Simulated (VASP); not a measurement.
# Si (P6_3/mmc) in VASP: G0W0 quasiparticle levels with PBE

Aim: the G0W0 quasiparticle levels of Si with PBE.

Everything below comes from runs of VASP 6.6.1. Logs are shortened: lines on timing, memory, paths and dates and some standing lists are left out, and cuts for length are marked.

## (1) The cell of the first run

It takes space group P6_3/mmc (No. 194, hexagonal). Conventional cell: a = 3.832 Å, b = 3.832 Å, c = 6.341 Å, α = 90.00°, β = 90.00°, γ = 120.00°. Within 3.1 Å of Si (site symmetry 3m) lie 4 Si at 2.35 to 2.37 Å.

This isn't the form of Si at room conditions, which is diamond.

## (2) G0W0 quasiparticle levels, PBE

POSCAR reads:

```
Si
1.0
    3.8321296575      0.0000000000      0.0000000000
   -1.9160648287      3.3187216340      0.0000000000
    0.0000000000      0.0000000000      6.3412164314
Si
4
Direct
    0.3333333333      0.6666666667      0.0005609359
    0.6666666667      0.3333333333      0.5005609359
    0.3333333333      0.6666666667      0.3744390641
    0.6666666667      0.3333333333      0.8744390641
```

INCAR.step1 reads:

```
SYSTEM = Si
ALGO = Normal
EDIFF = 1E-8
ENCUT = 500
GGA = PE
ISMEAR = 0
LASPH = .True.
LCHARG = .False.
LREAL = .False.
LWAVE = .True.
NELM = 60
PREC = Accurate
SIGMA = 0.01
```

INCAR.step2 reads:

```
SYSTEM = Si
ALGO = Exact
EDIFF = 1E-8
ENCUT = 500
GGA = PE
ISMEAR = 0
ISTART = 1
LASPH = .True.
LCHARG = .False.
LOPTICS = .True.
LREAL = .False.
LWAVE = .True.
NBANDS = 605
NELM = 1
PREC = Accurate
SIGMA = 0.01
```

INCAR.step3 reads:

```
SYSTEM = Si
ALGO = EVGW0
EDIFF = 1E-8
ENCUT = 500
ENCUTGW = 200
GGA = PE
ISMEAR = 0
ISTART = 1
LASPH = .True.
LCHARG = .False.
LREAL = .False.
LWAVE = .False.
NBANDS = 605
NBANDSGW = 16
NELMGW = 1
NOMEGA = 48
PREC = Accurate
PRECFOCK = Fast
SIGMA = 0.01
```

KPOINTS reads:

```
k-points
0
Gamma
  6 6 2
  0 0 0
```

Potentials or basis: VASP PAW PBE potentials, release 64 (Si_GW).

Run with:

```
$ cat potpaw_PBE.64/Si_GW/POTCAR > POTCAR
$ cp INCAR.step1 INCAR
$ mpirun -np 1 vasp_std > vasp.out
$ cp INCAR.step2 INCAR
$ mpirun -np 1 vasp_std > vasp.out
$ cp INCAR.step3 INCAR
$ mpirun -np 1 vasp_std > vasp.out
```

OUTCAR:

```text
SYSTEM = Si
   EDIFF = 1E-8
   ENCUT = 500
   ENCUTGW = 200
   GGA = PE
   ISMEAR = 0
   ISTART = 1
   LASPH = .True.
   LREAL = .False.
   NELMGW = 1
   PREC = Accurate
   PRECFOCK = Fast

 ion  position               nearest neighbor table
   1  0.333  0.667  0.001-   4 2.35   4 2.35   4 2.35   3 2.37
   2  0.667  0.333  0.501-   3 2.35   3 2.35   3 2.35   4 2.37
   3  0.333  0.667  0.374-   2 2.35   2 2.35   2 2.35   1 2.37
   4  0.667  0.333  0.874-   1 2.35   1 2.35   1 2.35   2 2.37

  LATTYP: Found a hexagonal cell.
 ALAT       =     3.8321296575
 C/A-ratio  =     1.6547499689

  Lattice vectors:

 A1 = (   3.8321296575,   0.0000000000,   0.0000000000)
 A2 = (  -1.9160648287,   3.3187216340,   0.0000000000)
 A3 = (   0.0000000000,   0.0000000000,   6.3412164314)

Analysis of symmetry for initial positions (statically):
=====================================================================
 Subroutine PRICEL returns:
 Original cell was already a primitive cell.

 Routine SETGRP: Setting up the symmetry group for a
 hexagonal supercell.

 Subroutine GETGRP returns: Found 24 space group operations
 (whereof  6 operations were pure point group operations)
 out of a pool of 24 trial point group operations.

The static configuration has the point symmetry C_3v.
 The point group associated with its full space group is D_6h.

Analysis of symmetry for dynamics (positions and initial velocities):
=====================================================================
 Subroutine PRICEL returns:
 Original cell was already a primitive cell.

 Routine SETGRP: Setting up the symmetry group for a
 hexagonal supercell.

 Subroutine GETGRP returns: Found 24 space group operations
 (whereof  6 operations were pure point group operations)
 out of a pool of 24 trial point group operations.

The dynamic configuration has the point symmetry C_3v.
 The point group associated with its full space group is D_6h.

 Subroutine INISYM returns: Found 24 space group operations
 (whereof  6 operations are pure point group operations),
 and found     1 'primitive' translations

----------------------------------------------------------------------------------------

                                     Primitive cell

  volume of cell :      80.6461

  direct lattice vectors                    reciprocal lattice vectors
     3.832129657  0.000000000  0.000000000     0.260951505  0.150660421  0.000000000
    -1.916064829  3.318721634  0.000000000     0.000000000  0.301320843  0.000000000
     0.000000000  0.000000000  6.341216431     0.000000000  0.000000000  0.157698450

  length of vectors
     3.832129657  3.832129657  6.341216431     0.301320843  0.301320843  0.157698450

  position of ions in fractional coordinates (direct lattice)
     0.333333333  0.666666667  0.000560936
     0.666666667  0.333333333  0.500560936
     0.333333333  0.666666667  0.374439064
     0.666666667  0.333333333  0.874439064

  ion indices of the primitive-cell ions
   primitive index   ion index
                 1           1
                 2           2
                 3           3
                 4           4

----------------------------------------------------------------------------------------

 KPOINTS: k-points

Automatic generation of k-mesh.
 Grid dimensions read from file:
 generate k-points for:    6    6    2

 Generating k-lattice:

  Cartesian coordinates                     Fractional coordinates (reciprocal lattice)
     0.043491917  0.025110070  0.000000000     0.166666667  0.000000000  0.000000000
     0.000000000  0.050220140  0.000000000     0.000000000  0.166666667  0.000000000
     0.000000000  0.000000000  0.078849225     0.000000000  0.000000000  0.500000000

  Length of vectors
     0.050220140  0.050220140  0.078849225

  Shift w.r.t. Gamma in fractional coordinates (k-lattice)
     0.000000000  0.000000000  0.000000000

 Subroutine IBZKPT returns following result:
 ===========================================

 Found     14 irreducible k-points:

 Following reciprocal coordinates:
            Coordinates               Weight
  0.000000  0.000000  0.000000      1.000000
  0.166667 -0.000000  0.000000      6.000000
  0.333333 -0.000000  0.000000      6.000000
  0.500000 -0.000000  0.000000      3.000000
  0.166667  0.166667  0.000000      6.000000
  0.333333  0.166667  0.000000     12.000000
  0.333333  0.333333  0.000000      2.000000
  0.000000  0.000000  0.500000      1.000000
  0.166667 -0.000000  0.500000      6.000000
  0.333333 -0.000000  0.500000      6.000000
  0.500000 -0.000000  0.500000      3.000000
  0.166667  0.166667  0.500000      6.000000
  0.333333  0.166667  0.500000     12.000000
  0.333333  0.333333  0.500000      2.000000
   k-points           NKPTS =     14   k-points in BZ     NKDIM =     72   number of bands    NBANDS=    605
   number of dos      NEDOS =    301   number of ions     NIONS =      4
   total plane-waves  NPLWV =  37632
   dimension x,y,z NGX =    28 NGY =   28 NGZ =   48
   dimension x,y,z NGXF=    56 NGYF=   56 NGZF=   96
   ions per type =               4
   NGX,Y,Z   is equivalent  to a cutoff of  12.15, 12.15, 12.58 a.u.
   NGXF,Y,Z  is equivalent  to a cutoff of  24.29, 24.29, 25.17 a.u.
 SYSTEM =  Si
   PREC   = accura    normal or accurate (medium, high low for compatibility)
   ISTART =      1    job   : 0-new  1-cont  2-samecut
   ICHARG =      0    charge: 1-file 2-atom 10-const
   ISPIN  =      1    spin polarized calculation?
   LNONCOLLINEAR =      F non collinear calculations
   LSORBIT =      F    spin-orbit coupling
   LASPH  =      T    aspherical Exc in radial PAW
   ENCUT  =  500.0 eV  36.75 Ry    6.06 a.u.   6.99  6.99 11.56*2*pi/ulx,y,z
   NELM   =     60;   NELMIN=  2; NELMDL=  0     # of ELM steps
   EDIFF  = 0.1E-07   stopping-criterion for ELM
   LREAL  =      F    real-space projection
   EDIFFG = 0.1E-06   stopping-criterion for IOM
   NSW    =      0    number of steps for IOM
   IBRION =     -1    ionic relax: 0-MD 1-quasi-New 2-CG
   NFREE  =      0    steps in history (QN), initial steepest desc. (CG)
   ISIF   =      0    stress and relaxation
   ISYM   =      3    0-nonsym 1-usesym 2-fastsym
   POTIM  = 0.5000    time-step for ionic-motion
   TEBEG  =    0.0;   TEEND  =   0.0 temperature during run
   PSTRESS=    0.0 pullay stress
   NELECT =      16.0000    total number of electrons
   NUPDOWN=      -1.0000    fix difference up-down
   EMIN   =  10.00;   EMAX   =-10.00  energy-range for DOS
   EFERMI =   0.00;   METHOD = LEGACY
   ISMEAR =     0;   SIGMA  =   0.01  broadening in eV -4-tet -1-fermi 0-gaus
   EFERMI_NEDOS =   21; number of points for ismear=-14 and -15
   IALGO  =     38    algorithm
   IMIX   =      4    mixing-type and parameters
     AMIX     =   0.40;   BMIX     =  1.00
     AMIX_MAG =   1.60;   BMIX_MAG =  1.00
  volume/ion in A,a.u.               =      20.16       136.06
  Fermi-wavevector in a.u.,A,eV,Ry     =   0.954817  1.804343 12.404107  0.911676
  Thomas-Fermi vector in A             =   2.083599
   LORBIT       =      0    0 simple, 1 ext, 2 COOP (PROOUT), +10 PAW based schemes
   GGA     = PE    functional components
   LHFCALC =     T    Hartree Fock is set to
   PRECFOCK=fast      Normal, Fast or Accurate (Low or Medium for compatibility)
   ENCUT4O =  -1.0   cutoff for four orbital integrals eV
   NKREDX  =     1    reduce k-point grid by
   NKREDY  =     1    reduce k-point grid by
   NKREDZ  =     1    reduce k-point grid by
   AEXX    =    1.0000 exact exchange contribution
   HFSCREEN=    0.0000 screening length (either q_TF or 0.3 A-1)
   HFSCREENC=   0.0000 screening length for correlation (either q_TF or 0.3 A-1)
   ENCUTFOCK=  -1.0 apply spherical cutoff to Coloumb kernel
   IVDW    =     0    specifies the selected vdW correction
   LEPSILON=     F    determine dielectric tensor
   LRPA    =     F    only Hartree local field effects (RPA)
   LRPAFORCE           =     F    calculate RPA forces
   ENCUTGW             = 200.0    cutoff for response function in eV
   ENCUTGWSOFT         = 160.0    soft cutoff for Coulomb kernel in GW response function in eV
   ENCUTLF             =  -1.0    cutoff for local field effects
   NELMGW              =     1    number of iterations in solving QP/BSE equation
   NELMHF              =     1    number of iterations in the inner HF iteration
   NKREDLFX            =     1    NKREDLFY  =   1   NKREDLFZ  =   1
 non-spin polarized calculation
 Gauss-broadening in eV      SIGMA  =   0.01
  energy-cutoff  :      500.00
  volume of cell :       80.65
 maximum number of plane-waves:      2060
 NGX is ok and might be reduce to    28
   NGX = 13   NGY = 13   NGZ = 23
 maximum number of plane-waves:       549

 QP shifts <psi_nk| G(iteration)W_0 |psi_nk>: iteration 1
 for sc-GW calculations column KS-energies equals QP-energies in previous step
 and V_xc(KS)=  KS-energies - (<T + V_ion + V_H > + <T+V_H+V_ion>^1  + <V_x>^1)

 k-point   1 :       0.0000    0.0000    0.0000
  band No.  KS-energies  QP-energies   sigma(KS)   V_xc(KS)     V^pw_x(r,r')   Z            occupation Imag(sigma)

      1      -6.5310      -7.0628     -11.2603     -10.4502     -17.4999       0.6564       2.0000       1.0163
      2      -4.2574      -4.8372     -11.6977     -10.8416     -16.8973       0.6772       2.0000       0.6479
      3      -1.5598      -2.1496     -11.0400     -10.1820     -14.8692       0.6874       2.0000       0.2492
      4       4.1430       3.4867     -11.9956     -11.1090     -12.9431       0.7402       2.0000      -0.1059
      5       4.1430       3.4867     -11.9956     -11.1090     -12.9431       0.7402       2.0000      -0.1059
      6       5.2934       4.6909     -12.1391     -11.3326     -12.6177       0.7470       2.0000      -0.1126
[... 8 lines left out ...]
     15       9.8202       9.9193     -10.0475     -10.1821      -5.1621       0.7364       0.0000      -0.2423
     16      11.5862      11.7530      -9.3740      -9.5973      -4.3258       0.7469       0.0000      -0.2910

 k-point   2 :       0.1667   -0.0000    0.0000
  band No.  KS-energies  QP-energies   sigma(KS)   V_xc(KS)     V^pw_x(r,r')   Z            occupation Imag(sigma)

      1      -6.2099      -6.7527     -11.3005     -10.4794     -17.3905       0.6611       2.0000       0.9688
      2      -3.9290      -4.5129     -11.7199     -10.8631     -16.7661       0.6816       2.0000       0.5982
      3      -1.4147      -2.0112     -11.2147     -10.3520     -14.9663       0.6915       2.0000       0.2370
      4       2.2704       1.6288     -11.3751     -10.4917     -13.0029       0.7263       2.0000      -0.0726
      5       3.5971       2.9430     -11.7762     -10.8871     -12.9113       0.7357       2.0000      -0.1028
      6       3.8015       3.1920     -12.1013     -11.2735     -13.1998       0.7362       2.0000      -0.0982
[... 8 lines left out ...]
     15      10.9503      11.0367     -10.2792     -10.3978      -4.9953       0.7283       0.0000      -0.2880
     16      11.3269      11.3577      -9.3512      -9.3926      -4.2112       0.7456       0.0000      -0.2840

 k-point   3 :       0.3333   -0.0000    0.0000
  band No.  KS-energies  QP-energies   sigma(KS)   V_xc(KS)     V^pw_x(r,r')   Z            occupation Imag(sigma)

      1      -5.2937      -5.8466     -11.4102     -10.5820     -17.0886       0.6675       2.0000       0.8162
      2      -2.9833      -3.5685     -11.7903     -10.9393     -16.3909       0.6877       2.0000       0.4585
      3      -1.6965      -2.2892     -11.6706     -10.8173     -15.5950       0.6946       2.0000       0.2869
      4       0.7598       0.1045     -10.8069      -9.8824     -13.2581       0.7088       2.0000       0.0061
      5       1.2560       0.6317     -11.9253     -11.0425     -14.3288       0.7071       2.0000      -0.0109
      6       2.8803       2.2133     -11.6344     -10.7166     -13.1174       0.7267       2.0000      -0.0901
[... 194 lines left out ...]
      1      -3.7591      -4.3316     -11.6352     -10.7944     -16.6060       0.6809       2.0000       0.5768
      2      -3.7591      -4.3316     -11.6352     -10.7944     -16.6060       0.6809       2.0000       0.5768
      3      -1.1943      -1.7987     -11.6071     -10.7380     -15.2708       0.6954       2.0000       0.2167
      4      -1.1943      -1.7987     -11.6071     -10.7380     -15.2708       0.6954       2.0000       0.2167
      5       2.0650       1.4070     -11.1276     -10.2179     -12.8830       0.7232       2.0000      -0.0665
      6       2.0650       1.4070     -11.1276     -10.2179     -12.8830       0.7232       2.0000      -0.0665
[... 8 lines left out ...]
     15      12.4155      12.4402     -10.0609     -10.0947      -4.2635       0.7299       0.0000      -0.3948
     16      12.4155      12.4402     -10.0609     -10.0947      -4.2635       0.7299       0.0000      -0.3948

 k-point  14 :       0.3333    0.3333    0.5000
  band No.  KS-energies  QP-energies   sigma(KS)   V_xc(KS)     V^pw_x(r,r')   Z            occupation Imag(sigma)

      1      -3.0956      -3.6698     -11.7969     -10.9602     -16.4607       0.6864       2.0000       0.4784
      2      -3.0956      -3.6698     -11.7969     -10.9602     -16.4607       0.6864       2.0000       0.4784
      3      -1.7592      -2.3602     -11.6056     -10.7391     -15.5575       0.6935       2.0000       0.2872
      4      -1.7592      -2.3602     -11.6056     -10.7391     -15.5575       0.6935       2.0000       0.2872
      5       1.1840       0.5184     -10.7943      -9.8609     -13.0023       0.7132       2.0000      -0.0258
      6       1.1840       0.5184     -10.7943      -9.8609     -13.0023       0.7132       2.0000      -0.0258
[... 8 lines left out ...]
     15      11.9524      11.9177      -9.8030      -9.7562      -4.4749       0.7409       0.0000      -0.3293
     16      11.9524      11.9177      -9.8030      -9.7562      -4.4749       0.7409       0.0000      -0.3293
```

Wall time 1.6 h (1 thread of Intel Xeon Platinum 8259CL at 2.50GHz (Skylake/Cascade Lake), shared host); peak memory 2.2 GiB.

Results:

```yaml
Quasiparticle_gap: 0.96 eV
Least_direct_quasiparticle_gap: 1.66 eV
Band_gap_of_the_starting_levels_on_the_mesh: 0.42 eV
Least_direct_gap_of_the_starting_levels_on_the_mesh: 1.03 eV
```

Caveat: the k points lie up to 0.50 Å⁻¹ apart; screening cutoff and mesh are small and nothing is extrapolated, so the quasiparticle values aren't converged.

Checking the settings:

The output of the VASP run above holds a warning:

```
Automatic setting of frequency mesh for GW failed. Frequency mesh
properly not suitable for determining QP energies. Consider
increasing number of kpoints.
```

The frequency grid, with NOMEGA = 48 and OMEGAMAX left to VASP, is too coarse for a Kohn–Sham gap of 0.42 eV. The warning speaks of k-points, but it appears when OMEGAMAX/NOMEGA is more than about half the Kohn–Sham gap, and a denser frequency grid ends it on the same k mesh.

The run was repeated with these lines in the INCAR, all else as before:

```
NOMEGA = 160
OMEGAMAX = 30
```

The warning no longer appears. A third run, with NOMEGA = 256, tests whether that is enough.

|  | first run | second run | third run |
| --- | --- | --- | --- |
| quasiparticle gap (eV) | 0.96 | 0.95 | 0.95 |
| least direct quasiparticle gap (eV) | 1.66 | 1.65 | 1.64 |

Here the coarse grid did little harm: the three values of the gap lie within 0.01 eV, and those of the direct gap within 0.02 eV. That could only be known by checking. The k mesh, the bands and the response cutoff are unchanged, so this says nothing about their convergence.

All runs used VASP 6.6.1, the later ones in a build with local bug fixes that don't change this comparison. The second took 36 min on one core of an Intel Xeon 6975P-C, on a shared host.
